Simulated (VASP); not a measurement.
# Sb in VASP: relaxation of the atoms with LDA

Aim: the relaxation of the atoms of Sb with LDA.

Everything below comes from runs of VASP 6.6.1. Logs are shortened: lines on timing, memory, paths and dates and some standing lists are left out, and cuts for length are marked.

**1. The cell of the first run**

The cell holds a slab with vacuum, 5 atoms: a = 3.314 Å, b = 3.314 Å, c = 26.822 Å, α = 90.00°, β = 90.00°, γ = 120.00°.

**2. Relaxation of the atoms, LDA**

INCAR reads:

```
SYSTEM = Sb
PREC     = Accurate       ! precision mode
ENCUT    = 520            ! plane-wave cutoff, eV
EDIFF    = 1E-6           ! SCF threshold, eV
ISMEAR   = -1             ! smearing method
SIGMA    = 0.05           ! smearing width, eV
LREAL    = .False.        ! projectors in reciprocal space
LASPH    = .True.         ! aspherical terms in the spheres
NELM     = 100            ! most SCF steps
ALGO     = Normal         ! electronic algorithm
ISIF     = 2              ! what is computed and relaxed
LWAVE    = .False.        ! write WAVECAR
LCHARG   = .False.        ! write CHGCAR
LDIPOL   = .True.       
IDIPOL   = 3            
DIPOL    = 0.5 0.5 0.500
IBRION   = 2              ! ionic algorithm
NSW      = 60             ! ionic steps
EDIFFG   = -0.01          ! ionic threshold
```

KPOINTS reads:

```
Automatic mesh
0
Gamma
  14 14 1
  0 0 0
```

POSCAR reads:

```
Sb
1.0
    3.3135280288      0.0000000000      0.0000000000
   -1.6567640144      2.8695994490      0.0000000000
    0.0000000000      0.0000000000     26.8219000000
Sb
5
Direct
    0.8333333330      0.1666666670      0.2982630385
    0.1666666670      0.8333333330      0.3991315190
    0.5000000000      0.5000000000      0.5000000000
    0.8333333330      0.1666666670      0.6008684810
    0.1666666670      0.8333333330      0.7017369615
```

Potentials or basis: VASP PAW LDA potentials, release 64 (Sb).

Started as:

```sh
$ cat potpaw_LDA.64/Sb/POTCAR > POTCAR
$ mpirun -np 1 vasp_std > vasp.out
```

OUTCAR:

```text
SYSTEM = Sb
   PREC = Accurate
   ENCUT = 520
   EDIFF = 1E-6
   ISMEAR = -1
   LREAL = .False.
   LASPH = .True.
   NELM = 100
   ISIF = 2
   IBRION = 2
   NSW = 60
   EDIFFG = -0.01

 ion  position               nearest neighbor table
   1  0.833  0.167  0.298-   2 3.31   2 3.31   2 3.31
   2  0.167  0.833  0.399-   1 3.31   1 3.31   1 3.31   3 3.31   3 3.31   3 3.31
   3  0.500  0.500  0.500-   2 3.31   4 3.31   4 3.31   2 3.31   2 3.31   4 3.31
   4  0.833  0.167  0.601-   5 3.31   5 3.31   5 3.31   3 3.31   3 3.31   3 3.31
   5  0.167  0.833  0.702-   4 3.31   4 3.31   4 3.31

  LATTYP: Found a hexagonal cell.
 ALAT       =     3.3135280288
 C/A-ratio  =     8.0946651928

  Lattice vectors:

 A1 = (   3.3135280288,   0.0000000000,   0.0000000000)
 A2 = (  -1.6567640144,   2.8695994490,   0.0000000000)
 A3 = (   0.0000000000,   0.0000000000,  26.8219000000)

Analysis of symmetry for initial positions (statically):
=====================================================================
 Subroutine PRICEL returns:
 Original cell was already a primitive cell.

 Routine SETGRP: Setting up the symmetry group for a
 hexagonal supercell.

 Subroutine GETGRP returns: Found 12 space group operations
 (whereof  4 operations were pure point group operations)
 out of a pool of 24 trial point group operations.

The static configuration has the point symmetry C_2h.
 The point group associated with its full space group is D_3d.

Analysis of symmetry for dynamics (positions and initial velocities):
=====================================================================
 Subroutine PRICEL returns:
 Original cell was already a primitive cell.

 Routine SETGRP: Setting up the symmetry group for a
 hexagonal supercell.

 Subroutine GETGRP returns: Found 12 space group operations
 (whereof  4 operations were pure point group operations)
 out of a pool of 24 trial point group operations.

The dynamic configuration has the point symmetry C_2h.
 The point group associated with its full space group is D_3d.

 Subroutine INISYM returns: Found 12 space group operations
 (whereof  4 operations are pure point group operations),
 and found     1 'primitive' translations

----------------------------------------------------------------------------------------

                                     Primitive cell

  volume of cell :     255.0360

  direct lattice vectors                    reciprocal lattice vectors
     3.313528029  0.000000000  0.000000000     0.301793131  0.174240346  0.000000000
    -1.656764014  2.869599449  0.000000000     0.000000000  0.348480691  0.000000000
     0.000000000  0.000000000 26.821900000     0.000000000  0.000000000  0.037282967

  length of vectors
     3.313528029  3.313528029 26.821900000     0.348480691  0.348480691  0.037282967

  position of ions in fractional coordinates (direct lattice)
     0.833333333  0.166666667  0.298263038
     0.166666667  0.833333333  0.399131519
     0.500000000  0.500000000  0.500000000
     0.833333333  0.166666667  0.600868481
     0.166666667  0.833333333  0.701736962

  ion indices of the primitive-cell ions
   primitive index   ion index
                 1           1
                 2           2
                 3           3
                 4           4
                 5           5

----------------------------------------------------------------------------------------

 KPOINTS: Automatic mesh

Automatic generation of k-mesh.
 Grid dimensions read from file:
 generate k-points for:   14   14    1

 Generating k-lattice:

  Cartesian coordinates                     Fractional coordinates (reciprocal lattice)
     0.021556652  0.012445739  0.000000000     0.071428571  0.000000000  0.000000000
     0.000000000  0.024891478  0.000000000     0.000000000  0.071428571  0.000000000
     0.000000000  0.000000000  0.037282967     0.000000000  0.000000000  1.000000000

  Length of vectors
     0.024891478  0.024891478  0.037282967

  Shift w.r.t. Gamma in fractional coordinates (k-lattice)
     0.000000000  0.000000000  0.000000000

 Subroutine IBZKPT returns following result:
 ===========================================

 Found     24 irreducible k-points:

 Following reciprocal coordinates:
            Coordinates               Weight
  0.000000  0.000000  0.000000      1.000000
  0.071429  0.000000  0.000000      6.000000
  0.142857  0.000000  0.000000      6.000000
  0.214286 -0.000000  0.000000      6.000000
  0.285714  0.000000  0.000000      6.000000
  0.357143  0.000000  0.000000      6.000000
[... 16 lines left out ...]
  0.285714  0.285714  0.000000      6.000000
  0.357143  0.285714  0.000000      6.000000
   k-points           NKPTS =     24   k-points in BZ     NKDIM =     24   number of bands    NBANDS=     16
   number of dos      NEDOS =    301   number of ions     NIONS =      5
   total plane-waves  NPLWV = 156800
   dimension x,y,z NGX =    28 NGY =   28 NGZ =  200
   dimension x,y,z NGXF=    56 NGYF=   56 NGZF=  400
   ions per type =               5
   NGX,Y,Z   is equivalent  to a cutoff of  14.05, 14.05, 12.40 a.u.
   NGXF,Y,Z  is equivalent  to a cutoff of  28.10, 28.10, 24.79 a.u.
 SYSTEM =  Sb
   PREC   = accura    normal or accurate (medium, high low for compatibility)
   ISTART =      0    job   : 0-new  1-cont  2-samecut
   ICHARG =      2    charge: 1-file 2-atom 10-const
   ISPIN  =      1    spin polarized calculation?
   LNONCOLLINEAR =      F non collinear calculations
   LSORBIT =      F    spin-orbit coupling
   LASPH  =      T    aspherical Exc in radial PAW
   ENCUT  =  520.0 eV  38.22 Ry    6.18 a.u.   6.16  6.16 49.87*2*pi/ulx,y,z
   NELM   =    100;   NELMIN=  2; NELMDL= -5     # of ELM steps
   EDIFF  = 0.1E-05   stopping-criterion for ELM
   LREAL  =      F    real-space projection
   EDIFFG = -.1E-01   stopping-criterion for IOM
   NSW    =     60    number of steps for IOM
   IBRION =      2    ionic relax: 0-MD 1-quasi-New 2-CG
   NFREE  =      1    steps in history (QN), initial steepest desc. (CG)
   ISIF   =      2    stress and relaxation
   ISYM   =      2    0-nonsym 1-usesym 2-fastsym
   POTIM  = 0.5000    time-step for ionic-motion
   TEBEG  =    0.0;   TEEND  =   0.0 temperature during run
   PSTRESS=    0.0 pullay stress
   NELECT =      25.0000    total number of electrons
   NUPDOWN=      -1.0000    fix difference up-down
   EMIN   =  10.00;   EMAX   =-10.00  energy-range for DOS
   EFERMI =   0.00;   METHOD = LEGACY
   ISMEAR =    -1;   SIGMA  =   0.05  broadening in eV -4-tet -1-fermi 0-gaus
   EFERMI_NEDOS =   21; number of points for ismear=-14 and -15
   IALGO  =     38    algorithm
   IMIX   =      4    mixing-type and parameters
     AMIX     =   0.40;   BMIX     =  1.00
     AMIX_MAG =   1.60;   BMIX_MAG =  1.00
  volume/ion in A,a.u.               =      51.01       344.21
  Fermi-wavevector in a.u.,A,eV,Ry     =   0.754839  1.426439  7.752354  0.569782
  Thomas-Fermi vector in A             =   1.852597
   LORBIT       =      0    0 simple, 1 ext, 2 COOP (PROOUT), +10 PAW based schemes
   GGA     = CA    functional components
   LHFCALC =     F    Hartree Fock is set to
   AEXX    =    0.0000 exact exchange contribution
   IVDW    =     0    specifies the selected vdW correction
   LEPSILON=     F    determine dielectric tensor
   LRPA    =     F    only Hartree local field effects (RPA)
 conjugate gradient relaxation of ions
 non-spin polarized calculation
  energy-cutoff  :      520.00
  volume of cell :      255.04
 maximum number of plane-waves:      6896
 NGX is ok and might be reduce to    28
   NGX = 13   NGY = 13   NGZ = 99

--------------------------------------- Ionic step        1  -------------------------------------------

 number of electron      25.0000000 magnetization

 Free energy of the ion-electron system (eV)
  ---------------------------------------------------
  ext. energy  EPLUGINS =         0.00000000
  ---------------------------------------------------
  free energy    TOTEN  =       -22.11569888 eV

  energy without entropy =      -22.07646849  energy(sigma->0) =      -22.09608368

------------------------ aborting loop because EDIFF is reached ----------------------------------------

  FORCE on cell =-STRESS in cart. coord.  units (eV):
  Direction    XX          YY          ZZ          XY          YZ          ZX
  --------------------------------------------------------------------------------------
  -------------------------------------------------------------------------------------
  Total       -1.9165988     -1.9165988     -0.5936912      0.0000000      0.0000000      0.0000000
  in kB      -12.0403834    -12.0403834     -3.7296639      0.0000000      0.0000000      0.0000000
  external PRESSURE =      -9.2701436 kB  Pullay stress =       0.0000000 kB
[... 254 lines left out ...]
  FREE ENERGIE OF THE ION-ELECTRON SYSTEM (eV)
  ---------------------------------------------------
  free  energy   TOTEN  =       -22.1537113871 eV

  energy  without entropy=      -22.1184201850  energy(sigma->0) =      -22.13606579

 dipolmoment           0.000000      0.000000     -0.000000 electrons x Angstroem

--------------------------------------- Ionic step        8  -------------------------------------------

 number of electron      25.0000000 magnetization

------------------------ aborting loop because EDIFF is reached ----------------------------------------
[... 34 lines left out ...]
--------------------------------------- Ionic step        9  -------------------------------------------

 number of electron      25.0000000 magnetization

 dipolmoment           0.000000      0.000000      0.000000 electrons x Angstroem

 Free energy of the ion-electron system (eV)
  ---------------------------------------------------
  ext. energy  EPLUGINS =         0.00000000
  ---------------------------------------------------
  free energy    TOTEN  =       -22.15445676 eV

  energy without entropy =      -22.12135482  energy(sigma->0) =      -22.13790579

 E-fermi :   2.4191     XC(G=0):  -5.9525

 val. band max:        2.4069726920   @ k =   0.4286   0.1429   0.0000
 cond. band min:       2.4203119130   @ k =   0.2143   0.2143   0.0000
 fundamental gap:      0.0133392210
 Fermi energy:         2.4190852412

 k-point     1 :       0.0000    0.0000    0.0000
  band No.  band energies     occupation
      1     -10.7430      2.00000
      2     -10.4613      2.00000
      3      -9.4151      2.00000
      4      -8.2040      2.00000
      5      -7.3943      2.00000
      6      -2.9580      2.00000
[... 435 lines left out ...]
      5      -5.3492      2.00000
      6      -2.2502      2.00000
[... 8 lines left out ...]
     15       0.9896      2.00000
     16       2.7289      0.00406

------------------------ aborting loop because EDIFF is reached ----------------------------------------

 vacuum level on the upper side and lower side of the slab       (xc-potential included)        -0.150        -0.150

  FORCE on cell =-STRESS in cart. coord.  units (eV):
  Direction    XX          YY          ZZ          XY          YZ          ZX
  --------------------------------------------------------------------------------------
  -------------------------------------------------------------------------------------
  Total       -1.6635172     -1.6635172     -0.0013702      0.0000000     -0.0000000      0.0000000
  in kB      -10.4504843    -10.4504843     -0.0086075      0.0000000     -0.0000000      0.0000000
  external PRESSURE =      -6.9698587 kB  Pullay stress =       0.0000000 kB
[... 20 lines left out ...]
  FREE ENERGIE OF THE ION-ELECTRON SYSTEM (eV)
  ---------------------------------------------------
  free  energy   TOTEN  =       -22.1544567625 eV

  energy  without entropy=      -22.1213548196  energy(sigma->0) =      -22.13790579

 reached required accuracy - stopping structural energy minimisation

 vacuum level on the upper side and lower side of the slab         6.627         6.627
```

Run time: 12 min. Hardware: 1 thread of Intel Xeon Platinum 8259CL at 2.50GHz (Skylake/Cascade Lake), shared host; peak memory 0.35 GiB.

Results:

| Quantity | Value |
| --- | --- |
| Free energy | -22.1545 eV |
| Energy gained by relaxing | 7.8 meV/atom |
| Ionic steps | 9 |
| Largest force after relaxing | 0.003 eV/Å |

Forces on the atoms (eV/Å):
```
Sb   0.000  0.000 -0.002
Sb   0.000  0.000  0.003
Sb   0.000  0.000  0.000
Sb   0.000  0.000 -0.003
Sb   0.000  0.000  0.002
```

The path:
```
step  energy change (eV)  largest force (eV/Å)  pressure (GPa)
   1              0.0000                0.3122           -0.93
   2             -0.0126                0.2661           -0.86
   3             -0.0357                0.0901           -0.62
   4             -0.0376                0.0287           -0.48
   5             -0.0376                0.0199           -0.50
   6             -0.0377                0.0194           -0.51
   7             -0.0380                0.0173           -0.53
   8             -0.0384                0.0130           -0.59
   9             -0.0388                0.0031           -0.70
```

Final structure:
```cif
data_structure
_symmetry_space_group_name_H-M 'P 1'
_symmetry_Int_Tables_number 1
_cell_length_a 3.3135
_cell_length_b 3.3135
_cell_length_c 26.8219
_cell_angle_alpha 90.000
_cell_angle_beta 90.000
_cell_angle_gamma 120.000
_cell_volume 255.04
loop_
_atom_site_label
_atom_site_type_symbol
_atom_site_fract_x
_atom_site_fract_y
_atom_site_fract_z
_atom_site_occupancy
Sb1 Sb 0.83333 0.16667 0.29882 1
Sb2 Sb 0.16667 0.83333 0.39521 1
Sb3 Sb 0.50000 0.50000 0.50000 1
Sb4 Sb 0.83333 0.16667 0.60479 1
Sb5 Sb 0.16667 0.83333 0.70118 1
```

Levels at points of the mesh, in eV from the Fermi level:
```csv
k point,band 8,band 9,band 10,band 11,band 12,band 13,band 14,band 15,band 16
"(0.00, 0.00, 0.00)",-1.49,0.98,2.89,3.85,3.85,3.98,4.01,4.01,4.64
"(0.50, 0.00, 0.00)",-4.71,-4.16,-4.03,-0.99,-0.74,-0.09,0.51,0.81,1.08
```

Caveat: the highest band isn't always empty, so the run may have too few bands; spin-orbit coupling is left out, which moves the levels of the heavy elements.

Follow-up:

The output of the VASP run above holds a warning:

```
Your highest band is occupied at some k-points! Unless you are
performing a calculation for an insulator or semiconductor, without
unoccupied bands, you have included TOO FEW BANDS!! Please increase
the parameter NBANDS in file INCAR to ensure that the highest band
is unoccupied at all k-points. It is always recommended to include
a few unoccupied bands to accelerate the convergence of
molecular-dynamics runs (even for insulators or semiconductors),
since the presence of unoccupied bands improves wavefunction
prediction and helps to suppress 'band-crossings'.
```

With 16 bands the highest one wasn't always empty. A run without an empty band can't tell whether further states should be occupied, and if they should, its results are off.

So the calculation was run again with this line in the INCAR, all else as before:

```
NBANDS = 23
```

The warning no longer appears.

|  | first run | second run |
| --- | --- | --- |
| energy per atom, σ → 0 (eV) | -4.4276 | -4.4276 |
| pressure (GPa) | -0.70 | -0.70 |

Here the values hardly move, which could only be known by checking.

Both runs used VASP 6.6.1, the later one in a build with local bug fixes. The second took 8.7 min on one core of an Intel Xeon 6975P-C, on a shared host.
